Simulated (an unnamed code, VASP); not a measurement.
# Hf2NF2 in two plane-wave programs, part 3 of 3

Wanted: the spread between two codes on one cell, functional and k mesh. The cell is taken from a series of runs on this material, whose earlier steps may have relaxed, scaled, displaced or heated it; both programs get it as it stands.

VASP 6.6.1 and the unnamed code.

So far: Set-up; VASP: zone-centre phonons, PBEsol.

## 3. The unnamed code: zone-centre phonons, PBEsol

Level of this step: the unnamed code beside VASP: Kohn-Sham DFT, plane waves, PBEsol (unnamed code).

The unnamed code runs on its PAW soft_1 files.

The same cell, functional, mesh and smearing now go to the unnamed code, which takes its cutoff from its data sets.

The input, input.yaml:

```yaml
crystal:
  lattice:
    - [3.220323954, 0.0, 0.0]
    - [-1.610161977, 2.7888823526, 0.0]
    - [0.0, 0.0, 33.2]
  atoms:
    - { symbol: "N", position: [0.0, 0.0, 0.3012048193] }
    - { symbol: Hf, position: [0.3333333333, 0.6666666667, 0.3355363763] }
    - { symbol: Hf, position: [0.6666666667, 0.3333333333, 0.2668732622] }
    - { symbol: F, position: [0.6666666667, 0.3333333333, 0.3755068133] }
    - { symbol: F, position: [0.3333333333, 0.6666666667, 0.2269028252] }
  periodic: [true, true, false]
kpoints:
  mp_grid: { grid: [12, 12, 1] }
hamiltonian:
  xc: pbesol
  pseudopotentials: { kind: paw, paw: { folder: soft_1 }, xc_functional: pbe }
scf:
  occupations: { method: methfessel_paxton, width: 0.2 }
output:
  eigenvalues: true
phonons:
  method: dfpt
```

Launch:

```bash
> dft run input.yaml --threads 4 --pin off --max-ram 16384MiB --backend cpu --events-out ev --progress --plain --runs-dir out
```

Numbers of over 12 decimals in the logs are rounded to 6 here.

Output:

```text
Warning: crystal.symmetry: narrowed to the stabiliser of the run's FFT grids — unitary ops 12 → 6. A phonons.method: dfpt run fills in the rows of the dynamical matrix that it does not solve by its symmetry operations, which is exact only for operations that map its FFT grids onto themselves: filled in by any other, the frequencies could depend on the order in which like atoms are typed, or, by more than the grids' own error, on where the crystal sits among the grids' points. Excluded: 6 operations. The run can therefore solve more perturbations, solve them on more k-points, or both, and cost more. [rest of the remark cut]
Engine: dft, aarch64-unknown-linux-gnu
Pseudopotentials: kind: paw
Pseudopotential: N, paw, valence charge 5, recommended cutoff 420 eV (normal), soft_1/N.paw
Pseudopotential: Hf, paw, valence charge 26, recommended cutoff 420 eV (normal), soft_1/Hf.paw
Pseudopotential: F, paw, valence charge 7, recommended cutoff 420 eV (normal), soft_1/F.paw
Functional definition: PBEsol
  exchange = pbesol_x
  correlation = pbesol_c
Crystal: 5 atoms, lattice volume = 298.173 Å³
Basis set: ecut = 420 eV, 5955 PW (Γ), exchange–correlation on 48×48×450 points (8 copies of the dense FFT grid, shifted against one another)
Bands: 43, of which v1, the nominal top of the filled ones, is band 36 counted from 1 (35 counted from 0)
Symmetry: 12 space group operations
k-points: 43 of 144 (irreducible under 2 space group operations, time reversal used)
Non-local potential: N, projectors of the file, l = 0: 2, l = 1: 2, l = 2: 1
Non-local potential: Hf, projectors of the file, l = 0: 3, l = 1: 2, l = 2: 2, l = 3: 3
Non-local potential: F, projectors of the file, l = 0: 2, l = 1: 2, l = 2: 1
PAW form: soft (Blöchl's): semilocal exchange-correlation on the pseudo side does not see the compensation charge
PAW frozen core: N, regenerated for the run's functional, and the local potential with it (the file was generated under x = pbe(κ = 0.804, μ = 0.219515), c = pbe(β = 0.066725))
PAW frozen core: Hf, regenerated for the run's functional, and the local potential with it (the file was generated under x = pbe(κ = 0.804, μ = 0.219515), c = pbe(β = 0.066725))
PAW frozen core: F, regenerated for the run's functional, and the local potential with it (the file was generated under x = pbe(κ = 0.804, μ = 0.219515), c = pbe(β = 0.066725))
PAW one-centre angular grid: N, 110 points (default); XC on 64 Gauss nodes
PAW one-centre angular grid: Hf, 590 points (default); XC on 64 Gauss nodes
PAW one-centre angular grid: F, 110 points (default); XC on 64 Gauss nodes
Initial density: superposition of atomic densities (neutral atoms: chi_scale 0, normalization atom)
Initial wavefunctions: pseudopotential atomic-orbital guess
Functional: x = pbesol(κ = 0.804, μ = 0.123457), c = pbesol(β = 0.046)
SCF iter   1: F=—  HF=-33186.809480 eV  |F-HF|=—  |Δ(HF+E_count)|=         —  Δρ=5.18e-2  dr2=1.33e1  ethr=3.10e-3  ⟨swp⟩=11.7  Hψ=11237  notcnv=0
preconditioner: auto → LDOS  [metal: Δε(μ)=0.042 eV  Ē_g=18.002 eV  σ=0.200 eV  W_gap=0.18  n_scr=22 (ndim 8)  ℏωp=17.6 eV  f_vac=0.774  D(μ)=1.45/eV (n_scr^D=8)  β→1.0]
SCF iter   2: F=—  HF=-33184.876265 eV  |F-HF|=—  |Δ(HF+E_count)|=    1.93e0  S|Δr|=    0.00e0  Δρ=5.12e-2  dr2=6.32e0  ethr=3.10e-3  ⟨swp⟩=5.9  Hψ=5509  notcnv=0  defer=78
SCF iter   3: F=—  HF=-33183.342040 eV  |F-HF|=—  |Δ(HF+E_count)|=    1.53e0  S|Δr|=    0.00e0  Δρ=7.53e-3  dr2=2.59e-1  ethr=3.10e-3  ⟨swp⟩=5.1  Hψ=5515  notcnv=0  defer=61
SCF iter   4: F=—  HF=-33183.272908 eV  |F-HF|=—  |Δ(HF+E_count)|=   6.91e-2  S|Δr|=    0.00e0  Δρ=2.33e-3  dr2=1.82e-2  ethr=3.65e-4  ⟨swp⟩=3.2  Hψ=4604  notcnv=0  defer=64
SCF iter   5: F=—  HF=-33183.269455 eV  |F-HF|=—  |Δ(HF+E_count)|=   3.45e-3  S|Δr|=    0.00e0  Δρ=7.41e-4  dr2=7.64e-4  ethr=2.57e-5  ⟨swp⟩=3.5  Hψ=4751  notcnv=0  defer=64
SCF iter   6: F=—  HF=-33183.269054 eV  |F-HF|=—  |Δ(HF+E_count)|=   4.01e-4  S|Δr|=    0.00e0  Δρ=3.19e-4  dr2=2.26e-4  ethr=1.08e-6  ⟨swp⟩=3.9  Hψ=5122  notcnv=0  defer=64
SCF iter   7: F=—  HF=-33183.269125 eV  |F-HF|=—  |Δ(HF+E_count)|=   7.08e-5  S|Δr|=    0.00e0  Δρ=8.20e-5  dr2=1.98e-5  ethr=3.18e-7  ⟨swp⟩=3.2  Hψ=3998  notcnv=0  defer=64
SCF iter   8: F=—  HF=-33183.269146 eV  |F-HF|=—  |Δ(HF+E_count)|=   2.05e-5  S|Δr|=    0.00e0  Δρ=1.84e-5  dr2=7.98e-7  ethr=2.79e-8  ⟨swp⟩=3.6  Hψ=4581  notcnv=0  defer=64
SCF iter   9: F=—  HF=-33183.268983 eV  |F-HF|=—  |Δ(HF+E_count)|=   1.63e-4  S|Δr|=    0.00e0  Δρ=4.40e-6  dr2=3.45e-8  ethr=1.12e-9  ⟨swp⟩=4.1  Hψ=5420  notcnv=0  defer=64
SCF iter  10: F=—  HF=-33183.268983 eV  |F-HF|=—  |Δ(HF+E_count)|=   9.79e-8  S|Δr|=    0.00e0  Δρ=1.03e-6  dr2=2.45e-9  ethr=4.86e-11  ⟨swp⟩=4.2  Hψ=5140  notcnv=0  defer=64
SCF iter  11: F=—  HF=-33183.268983 eV  |F-HF|=—  |Δ(HF+E_count)|=   2.66e-8  S|Δr|=    0.00e0  Δρ=2.05e-7  dr2=1.10e-10  ethr=3.45e-12  ⟨swp⟩=4.2  Hψ=5247  notcnv=0  defer=64
SCF iter  12: F=—  HF=-33183.268983 eV  |F-HF|=—  |Δ(HF+E_count)|=   1.60e-9  S|Δr|=    0.00e0  Δρ=6.69e-8  dr2=1.30e-11  ethr=1.00e-12  ⟨swp⟩=13.5  Hψ=36010  notcnv=0
SCF iter  13: F=-33183.268983 eV  HF=-33183.268983 eV  |F-HF|=2.11e-10  |Δ(HF+E_count)|=  5.82e-11  S|Δr|=    0.00e0  Δρ=1.19e-8  dr2=2.28e-13  ethr=1.00e-12  ⟨swp⟩=11.5  Hψ=15156  notcnv=0
SCF 1 converged in 13 iterations: F = -33183.268983 eV  dr2 = 2.28e-13
  greatest PAW one-centre occupation: 0.998 electrons in one spin orbital (limit 2), on the Hf atom at site 2 (counted from 0), in its partial waves of l = 3
DFPT response loops at Γ: preconditioner auto → none (partly filled bands, converged f_vac=0.786); β = 0.50; Broyden in place of MSR1
SCF converged after 13 iterations
Stability not checked: this state was not tested for a lower state beside it, because cold or Methfessel-Paxton smearing, or corrected tetrahedra, fill the levels in a way that the test cannot read (fill_not_monotonic; see scf.lower_state_search)
Free energy (F): -33183.268983 eV
Harris-Foulkes:  -33183.268983 eV  (|F-HF|=2.11e-10)
Internal energy: -33183.264604 eV  (E = F + TS)
E sigma→0 (E₀):  -33183.267889 eV
Entropy (-TS):   -0.004379 eV (-0.876 meV/atom)
Fermi energy:    -3.133268 eV
--- Per-component energies (eV) ---
  E_band       = -1502.717834
  E_kinetic    = 1347.793067
  E_local      = -345950.269017  (includes V_loc(G=0)·N_el)
  E_nonlocal   = 343.790307
  E_hartree    = 171914.206235
  E_xc         = -741.601339
  E_vxc        = -782.835889  (∫ρ·V_xc dr)
  E_paw        = -15672.556428  (= ΣΔE_a)
  E_vpaw       = -289.611158  (= ΣTr[D̂ρ^β])
  E_aug_tail   = 0.002365  (compensation charges beyond the density's cutoff)
  E_ewald      = 155572.755110
  E_core_change = 2.615096  (= ΣΔE_core)
  E_smearing   = -0.004379  (= −TS)
  E_closure    = 0.000000  (closes the sum)
  Σ components = -33183.268983   (vs F -33183.268983, Δ=0.00e0)
--- Band table (eV; the first three rows and the last of 43) ---
  k-point 0: bands = [... 32 lower, -9.0308, -9.0308, -3.7211, -3.7211, -3.1240, -2.7355, -2.2634, -0.8513 (-0.8513°), ... 3 higher]
  k-point 1: bands = [... 32 lower, -9.2120, -9.0657, -4.0652, -3.5570, -2.9022, -2.7023, -1.9255, -1.2888 (-1.2888°), ... 3 higher]
  k-point 2: bands = [... 32 lower, -9.4265, -9.1343, -4.6972, -3.0861, -2.8663, -2.1686, -1.6589, -1.0470 (-1.0470°), ... 3 higher]
  k-point 42: bands = [... 32 lower, -9.6906, -9.2691, -4.4064, -3.9767, -1.1299, -0.8056, -0.4568, 0.4754, ... 3 higher]
  ° read free of the cell's end (the report's vacuum.weakly_bound_levels)
--- Phonons (Γ-DFPT): 10 representative perturbations + reference, on 43 of 144 k-points (Σ response iterations 54) ---
  ASR residual: 1.509e-5 → 0.000e0 eV/Å²; symmetrization residual: 3.030e-6 eV/Å²
  The last average, over the group as it would stand without the narrowing to the FFT grids, took up to 1.867e-6 eV/Å² of the zone centre's force constants
  ASR residual per site (eV/Å²): 1.51e-5 5.40e-6 6.40e-6 1.18e-5 1.00e-5
  Γ frequencies (cm⁻¹): 0.00 0.00 0.00 127.83 127.83 183.52 233.12 233.12 239.16 239.16 390.04 405.84 499.39 652.39 652.39
  non-analytic LO–TO correction: not included (Born effective charges unavailable; polar crystals: no LO–TO splitting at Γ)
```

Run time: 4.4 min. Hardware: 4 threads of Arm Neoverse V1, shared host; peak memory 2 GiB.

Reading the cycles: dr2 is the Hartree energy of the density residual (eV), the measure of convergence; HF is the Harris–Foulkes estimate of the energy, which meets the free energy F at convergence.

## 4. Comparison

Known differences besides the potentials themselves: the unnamed code cuts the interaction across the vacuum, VASP repeats the sheet with a dipole correction (LDIPOL); the data sets hold 71 valence electrons in the unnamed code (on its PAW soft_1 files) and 39 in VASP; the cutoff is 420 eV in the unnamed code and 600 eV in VASP; the unnamed code makes its cores anew for this functional, VASP keeps those of its PBE data sets. Total energies have different zeros and are not compared.

Both answers:

| quantity | unnamed code | VASP | difference |
| --- | --- | --- | --- |
| frequency 1 of the sorted lists (cm⁻¹) | 0.0 | -209.2 | +209.2 |

That frequency is where the two lists differ most. Here are all the zone-centre modes by rising frequency (cm⁻¹; imaginary ones negative). Three are rigid translations and should lie at zero:

| program | modes |
| --- | --- |
| unnamed code | 0.0, 0.0, 0.0, 127.8, 127.8, 183.5, 233.1, 233.1, 239.2, 239.2, 390.0, 405.8, 499.4, 652.4, 652.4 |
| VASP | -209.2, -0.3, -0.3, 127.2, 127.2, 184.4, 228.2, 228.2, 234.2, 234.2, 348.0, 402.7, 495.4, 652.5, 652.5 |

Not compared: the zone-centre modes one by one (VASP has an acoustic mode far from zero). Where the cell holds vacuum, a pressure given here is an average over it and none of the material.

## 5. What the set-up changes

Further runs change the set-up of one program: the unnamed code's method, potentials or start, or VASP's data sets, cutoff or form of LDA. The table gives that difference for each run.

| run | frequency 1 of the sorted lists (cm⁻¹) |
| --- | --- |
| as above | 209 |
| VASP with the data sets N, Hf_sv and F | 487 |

## 6. Summary of results

```yaml
difference_in_frequency_1_of_the_sorted_lists_zone_centre_phonons_pbesol: 209 cm⁻¹
```

**Reading.** The difference in frequency 1 of the sorted lists is 209 cm⁻¹ (zone-centre phonons, PBEsol). The data sets hold unlike numbers of valence electrons (71 in the unnamed code and 39 in VASP), so part of the differences may come from the potentials. Zone-centre phonons, PBEsol, VASP with the data sets N, Hf_sv and F: the difference in frequency 1 of the sorted lists goes from 209 to 487 cm⁻¹. How closely two codes agree says nothing of how well the functional describes the real material.

## Correction: the dipole correction in a response run

The main run discussed here is shown in an earlier part, not in this one.

The input of VASP's phonon run of Hf2NF2 at PBEsol with N + Hf_pv + F combines linear response (IBRION = 8) with the dipole correction (LDIPOL). VASP doesn't warn of that, but in this version the combination can spoil the modes that move atoms along the normal. The modes show it: a free slab can be moved in any direction at no cost, so three of them must be zero, yet only two lie within 10 cm⁻¹ of zero.

The rerun leaves the dipole correction out. Changes to INCAR:

```diff
-LDIPOL = .TRUE.
-IDIPOL = 3
-DIPOL = 0.5 0.5 0.301
-LVHAR = .TRUE.
-KPAR = 2
+KPAR = 8
```

KPAR shares the k points among the ranks. The runs of the test:

| run | LDIPOL |
| --- | --- |
| first run | on |
| rerun | off |
| finite displacements | on |

The modes in cm⁻¹, with imaginary ones negative and each column sorted, so that a row need not be the same vibration throughout:

| no. | first run | rerun | finite displacements | unnamed code, unchanged |
| --- | --- | --- | --- | --- |
| 1 | -209.2 | -0.3 | -0.1 | 0.0 |
| 2 | -0.3 | -0.3 | -0.1 | 0.0 |
| 3 | -0.3 | -0.1 | 0.0 | 0.0 |
| 4 | 127.2 | 127.2 | 127.4 | 127.8 |
| 5 | 127.2 | 127.2 | 127.4 | 127.8 |
| 6 | 184.4 | 182.9 | 182.5 | 183.5 |
| 7 | 228.2 | 228.2 | 228.9 | 233.1 |
| 8 | 228.2 | 228.2 | 228.9 | 233.1 |
| 9 | 234.2 | 234.2 | 234.6 | 239.2 |
| 10 | 234.2 | 234.2 | 234.6 | 239.2 |
| 11 | 348.0 | 386.2 | 385.8 | 390.0 |
| 12 | 402.7 | 401.4 | 401.9 | 405.8 |
| 13 | 495.4 | 500.2 | 500.6 | 499.4 |
| 14 | 652.5 | 652.5 | 652.4 | 652.4 |
| 15 | 652.5 | 652.5 | 652.4 | 652.4 |

Finite displacements (IBRION = 6) are an independent check, and do work with the dipole correction. Row by row, the rerun and that check differ by at most 0.7 cm⁻¹. The first run was on 2 MPI ranks of Intel Xeon 6975P-C (Granite Rapids), shared host. The new runs used another build of VASP 6.6.1, on 8 MPI ranks of AMD EPYC (Zen 4) in a virtual machine, shared host.

The same test was made on these other runs of the study (modes are numbered from the lowest):

| run | quantity | first | rerun |
| --- | --- | --- | --- |
| PBEsol phonon run, N + Hf_sv + F | mode 1 (cm⁻¹) | -486.8 | -0.3 |
|  | mode 11 (cm⁻¹) | 304.9 | 387.9 |

The run with the data sets N, Hf_sv and F had the dipole correction on too, so the difference in frequency given for it above doesn't measure what the data sets change. Row by row, its rerun and the unnamed code differ by at most 3.4 cm⁻¹.

Row by row, the first run and the rerun differ most at no. 1 (-209.2 against -0.3 cm⁻¹) and no. 11 (348.0 against 386.2 cm⁻¹). Row by row, the rerun and the unnamed code differ by at most 5.0 cm⁻¹. These values supersede the first ones. Other numbers and conclusions that rest on the first run may be off too.

[Lines on the potential files, build, host, timing and source positions are cut from VASP's logs without a mark.]

[Logs are printed without paths, hosts, clocks, repeated set-up lines and the standing remarks that a program may print on its own settings, such as how far it seeks lower states.]

[Hosts, paths, dates, database ids (printed as entryN), source tags and the programs' standing remarks are cut or masked in the printed files.]

[VASP runs that did not converge can be left out without a line of their own.]
